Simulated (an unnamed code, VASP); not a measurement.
# Pb (Pb(100) film of 3 layers): VASP beside the unnamed code, part 2 of 2

One calculation is typed for both programs; each brings its own data sets. How far apart do they land? Of the first pair: The structure shown is the start of the unnamed-code relaxation below; VASP solves that cell, so the two are compared at the walk's first step.

VASP 6.6.1 and the unnamed code.

So far. Step 3 (VASP: single point, PBE, start cell, pair 1): The run ends at a pressure of -0.11 GPa, with forces up to 0.017 eV/Å.

## 6. VASP: single point, PBE, relaxed cell, pair 2

Level of this step: PBE; plane waves and PAW (Pb_d) (VASP).

The same cell, functional, mesh and smearing now go to VASP, with its own data sets.

Contents of INCAR:

```
SYSTEM = Pb
PREC = Accurate
ENCUT = 400
EDIFF = 1E-06
NELM = 120
ISMEAR = 0
SIGMA = 0.1
LREAL = .FALSE.
ALGO = Normal
GGA = PE
NBANDS = 27
LORBIT = 11
LWAVE = .FALSE.
LCHARG = .FALSE.
ISIF = 2
LDIPOL = .TRUE.
IDIPOL = 3
DIPOL = 0.5 0.5 0.237
LVHAR = .TRUE.
LASPH = .TRUE.
GGA_COMPAT = .FALSE.
NELMDL = -8
KPAR = 2
```

Contents of POSCAR:

```
Pb
1.0
    3.4065704630      0.0000000000      0.0000000000
    0.0000000000      3.4065704630      0.0000000000
    0.0000000000      0.0000000000     33.6999997580
Pb
3
Direct
    0.0000000000      0.0000000000      0.1593415185
    0.5000000000      0.5000000000      0.2366468860
    0.0000000000      0.0000000000      0.3139522535
```

Contents of KPOINTS:

```
Automatic mesh
0
Gamma
8 8 1
0 0 0
```

Potentials, in the order of the species: Pb_d (PBE family, release 64).

Started as:

```console
mpirun -np 2 vasp_std
```

Numbers of over 12 decimals in the logs are rounded to 6 here.

Log:

```text
[... set-up lines as in an earlier step ...]
 entering main loop
       N       E                     dE             d eps       ncg     rms          rms(c)
DAV:   1     0.387480327074E+03    0.38748E+03   -0.16379E+04  1034   0.103E+03
DAV:   2     0.206464602327E+02   -0.36683E+03   -0.36375E+03   914   0.367E+02
DAV:   3    -0.917164716965E+01   -0.29818E+02   -0.29732E+02   973   0.143E+02
DAV:   4    -0.102245290955E+02   -0.10529E+01   -0.10524E+01   986   0.380E+01
[...]
DAV:  23    -0.101391089825E+02   -0.12063E-05   -0.45148E-08   564   0.179E-03    0.187E-04
DAV:  24    -0.101391102394E+02   -0.12569E-05   -0.35714E-08   523   0.244E-03    0.108E-04
DAV:  25    -0.101391103839E+02   -0.14448E-06   -0.25449E-09   514   0.957E-04
   1 F= -.10139110E+02 E0= -.10129874E+02  d E =-.184732E-01
```

Hardware: 2 MPI ranks of Intel Xeon Platinum 8259CL at 2.50GHz (Skylake/Cascade Lake), shared host.

Parts of OUTCAR (step 6):

```text
  Total       -0.0572462     -0.0572462     -0.0469021      0.0000000      0.0000000     -0.0000000
  in kB       -0.2345269     -0.2345269     -0.1921489      0.0000000      0.0000000     -0.0000000
  external PRESSURE =      -0.2204009 kB  Pullay stress =       0.0000000 kB

 POSITION                                       TOTAL-FORCE (eV/Angst)
 -----------------------------------------------------------------------------------
      0.00000      0.00000      5.36981         0.000000      0.000000     -0.001967
      1.70329      1.70329      7.97500         0.000000     -0.000000      0.000000
      0.00000      0.00000     10.58019        -0.000000      0.000000      0.001967
 -----------------------------------------------------------------------------------
    total drift:                                0.000000      0.000000      0.000029

  FREE ENERGIE OF THE ION-ELECTRON SYSTEM (eV)
  ---------------------------------------------------
  free  energy   TOTEN  =       -10.1391103839 eV

  energy  without entropy=      -10.1206372106  energy(sigma->0) =      -10.12987380

[... 1 part as in an earlier step ...]

[... 2 further parts left out ...]
[key lines of the parts left out:]
E-fermi :  -1.2616
```

The run ends at a pressure of -0.02 GPa, with forces up to 0.0020 eV/Å.

## 7. Comparison

Where the cell holds vacuum, a pressure given here is an average over it and none of the material.

## 8. The unnamed code: relaxation, PBE

This run makes the geometry at which the two programs are then compared.

The structure compared here is the end of the unnamed-code relaxation.

Contents of input.yaml:

```yaml
crystal:
  lattice:
    - [3.406570463, 0.0, 0.0]
    - [0.0, 3.406570463, 0.0]
    - [0.0, 0.0, 33.699999758]
  atoms:
    - { symbol: Pb, position: [0.0, 0.0, 0.1593415185] }
    - { symbol: Pb, position: [0.5, 0.5, 0.236646886] }
    - { symbol: Pb, position: [0.0, 0.0, 0.3139522535] }
  periodic: [true, true, false]
kpoints:
  mp_grid: { grid: [8, 8, 1] }
hamiltonian:
  xc: pbe
scf:
  occupations: { method: methfessel_paxton, width: 0.2 }
output:
  forces: true
  stress: true
  eigenvalues: true
  write_density: true
  write_potential: true
  elf: true
  volumetric_format: npy
relax:
  adjacent_minimum: "off"
  f_tol: 0.001
  max_steps: 60
  cell: { stress_2d_tol: 0.002 }
```

Started as:

```console
dft run input.yaml --threads 4 --pin off --max-ram 16384MiB --backend cpu --events-out ev --progress --plain --runs-dir out
```

Log:

```text
[...]
Crystal: 3 atoms, lattice volume = 391.079 Å³
Basis set: ecut = 420 eV, 7629 PW (Γ), exchange–correlation on 48×48×480 points (8 copies of the dense FFT grid, shifted against one another)
Bands: 26, of which v1, the nominal top of the filled ones, is band 21 counted from 1 (20 counted from 0)
Symmetry: 16 space group operations
[...]
k-points: 15 of 64
[...]
° read free of the cell's end (the report's vacuum.weakly_bound_levels)
--- Relaxed structure (5 steps of the walk, 5 accepted, 1 SCFs on fresh bases) ---
[...]
cell:  # Å, volume = 390.4056 Å³
    - [3.403636, 0, 0.0]
    - [0, 3.403636, 0.0]
    - [0.0, 0.0, 33.699999758]
  atoms:
    - { symbol: Pb, position: [0, 0, 0.159197] }
    - { symbol: Pb, position: [0.5, 0.5, 0.236646886] }
    - { symbol: Pb, position: [0, 0, 0.314097] }
[key lines of the parts left out:]
SCF converged after 6 iterations
Free energy (F): -35718.679532 eV
Fermi energy:    -3.831869 eV
P = ½ c Tr σ = 0.0007 N/m
```

The job ended after 23 s (4 threads of Arm Neoverse V1, shared host; peak memory 0.73 GiB).

## 9. VASP: single point, PBE, relaxed cell, pair 3

The same cell, functional, mesh and smearing now go to VASP, with its own data sets.

Changes to INCAR since step 6:

```diff
@@ -5,4 +5,4 @@
 NELM = 120
-ISMEAR = 0
-SIGMA = 0.1
+ISMEAR = 1
+SIGMA = 0.2
 LREAL = .FALSE.
```

Contents of POSCAR:

```
Pb
1.0
    3.4036355663      0.0000000000      0.0000000000
    0.0000000000      3.4036355663      0.0000000000
    0.0000000000      0.0000000000     33.6999997580
Pb
3
Direct
    0.0000000000      0.0000000000      0.1591966224
    0.5000000000      0.5000000000      0.2366468860
    0.0000000000      0.0000000000      0.3140971496
```

KPOINTS is that of step 6.

Started as:

```console
mpirun -np 2 vasp_std
```

Log:

```text
[... set-up lines as in an earlier step ...]
 entering main loop
       N       E                     dE             d eps       ncg     rms          rms(c)
DAV:   1     0.389619914192E+03    0.38962E+03   -0.16348E+04  1034   0.103E+03
DAV:   2     0.214973673832E+02   -0.36812E+03   -0.36499E+03   898   0.366E+02
DAV:   3    -0.909058626537E+01   -0.30588E+02   -0.30419E+02   976   0.144E+02
DAV:   4    -0.102196494760E+02   -0.11291E+01   -0.11275E+01   985   0.388E+01
[...]
DAV:  22    -0.101350306876E+02   -0.24746E-05   -0.15196E-07   575   0.559E-03    0.173E-04
DAV:  23    -0.101350324575E+02   -0.17699E-05   -0.38273E-08   542   0.200E-03    0.160E-04
DAV:  24    -0.101350333181E+02   -0.86058E-06   -0.15936E-08   534   0.995E-04
   1 F= -.10135033E+02 E0= -.10131528E+02  d E =-.105168E-01
```

From OUTCAR (step 9):

```text
  Total       -0.0491437     -0.0491437     -0.0506323      0.0000000      0.0000000     -0.0000000
  in kB       -0.2016800     -0.2016800     -0.2077887      0.0000000      0.0000000     -0.0000000
  external PRESSURE =      -0.2037162 kB  Pullay stress =       0.0000000 kB

 POSITION                                       TOTAL-FORCE (eV/Angst)
 -----------------------------------------------------------------------------------
      0.00000      0.00000      5.36493         0.000000      0.000000     -0.001352
      1.70182      1.70182      7.97500         0.000000      0.000000      0.000000
      0.00000      0.00000     10.58507         0.000000      0.000000      0.001352
 -----------------------------------------------------------------------------------
    total drift:                                0.000000      0.000000      0.000028

  FREE ENERGIE OF THE ION-ELECTRON SYSTEM (eV)
  ---------------------------------------------------
  free  energy   TOTEN  =       -10.1350333181 eV

  energy  without entropy=      -10.1245165187  energy(sigma->0) =      -10.13152772

[... 1 part as in an earlier step ...]

[... 2 further parts left out ...]
[key lines of the parts left out:]
E-fermi :  -1.2554
```

The run ends at a pressure of -0.02 GPa, with forces up to 0.0014 eV/Å.

## 10. Side by side

Where the cell holds vacuum, a pressure given here is an average over it and none of the material.

## 11. Outcome

```
r.m.s. force difference (single point, PBE, start cell, pair 1)   : 0.12 meV/Å
r.m.s. force difference (single point, PBE, relaxed cell, pair 2) : 0.62 meV/Å
r.m.s. force difference (single point, PBE, relaxed cell, pair 3) : 0.7 meV/Å
```

The r.m.s. force difference is 0.7 meV/Å (single point, PBE, relaxed cell, pair 3), within the 12 meV/Å picked in this series as the mark of a large difference. 1 further pair of this series is not shown here. Such differences can come from data sets, numerical settings and the points named under the comparisons, not from the functional's error against experiment.

[Lines on the potential files, build, host, timing and source positions are cut from VASP's logs without a mark.]

[Logs are printed without paths, hosts, clocks, repeated set-up lines and the standing remarks that a program may print on its own settings, such as how far it seeks lower states.]

[Hosts, paths, dates, database ids (printed as entryN), source tags and the programs' standing remarks are cut or masked in the printed files.]

[VASP runs that did not converge can be left out without a line of their own.]
